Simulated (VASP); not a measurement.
Runs of VASP 6.6.1 on Al2P3. The structure is that of space group P4/mmm (No. 123), or close to it. The cells are those of the table. 

```csv
task,cell,k mesh,cutoff (eV),gap on the mesh (eV),pressure (GPa),relaxed volume (Å³/atom),largest force (eV/Å)
relaxation of cell and atoms,"relaxed from a = 3.755, b = 3.755, c = 6.341 Å, 5 atoms",4 × 4 × 4,600,-,0.0,16.56,0.03
single point,"a = 3.349, b = 3.349, c = 7.428 Å, 5 atoms",6 × 6 × 4,520,none,-0.1,-,0.03
single point,"a = 3.341, b = 3.341, c = 7.426 Å, 5 atoms",4 × 4 × 4,520,none,-0.1,-,-
single point,"a = 3.755, b = 3.755, c = 6.341 Å, 5 atoms",4 × 4 × 4,520,none,43.6,-,22.77
single point,"a = 3.356, b = 3.356, c = 7.390 Å, 5 atoms",12 × 12 × 6,520,none,-0.1,-,-
relaxation of cell and atoms,"relaxed from a = 3.341, b = 3.341, c = 7.426 Å, 5 atoms",6 × 6 × 4,600,-,-0.1,(a),0.01
```

Alike in all rows: level PBE; potentials or basis VASP PAW PBE potentials, release 64 (Al, P); no spin polarisation; smearing gaussian 0.1 eV.

**Question.** Fill in the values left out.

**Answer.** (a) 16.67.

Caveats: some runs use coarse meshes; the bands computed are all filled at some k points, so no gap is given (some runs); forces of over 1 eV/Å act on the atoms, so gaps and moduli don't describe the material at rest (some runs).

A gap of «none» marks levels without a gap at the run's occupations.

Wall time of the runs with 5 atoms in the input: PBE single point (4 runs), 14 s to 2.3 min each; PBE cell relaxation (2 runs), 2 to 5.8 min each. They ran on one MPI rank of Intel Xeon 6975P-C (Granite Rapids). Launch command: `mpirun -np 1 vasp_std > vasp.out`. This isn't a like-for-like benchmark. The hosts were shared with other jobs.

A second look at the settings:

There is a warning in the output of one of the VASP runs behind these results (Al2P3, PBE, 4×4×4 mesh):

```
Your highest band is occupied at some k-points! Unless you are
performing a calculation for an insulator or semiconductor, without
unoccupied bands, you have included TOO FEW BANDS!! Please increase
the parameter NBANDS in file INCAR to ensure that the highest band
is unoccupied at all k-points. It is always recommended to include
a few unoccupied bands to accelerate the convergence of
molecular-dynamics runs (even for insulators or semiconductors),
since the presence of unoccupied bands improves wavefunction
prediction and helps to suppress 'band-crossings'.
```

With 14 bands the highest one wasn't always empty. A run without an empty band can't tell whether further states should be occupied, and if they should, its results are off.

So the calculation was run again with this line in the INCAR, and nothing else changed:

```
NBANDS = 20
```

The warning no longer appears.

|  | first run | second run |
| --- | --- | --- |
| relaxed volume per atom (Å³) | 16.56 | 16.56 |

Here the values hardly move, which could only be known by checking.

Both runs used VASP 6.6.1, the later one in a build with local bug fixes. The second took 6.3 min on one core of an Intel Xeon 6975P-C, on a shared host.
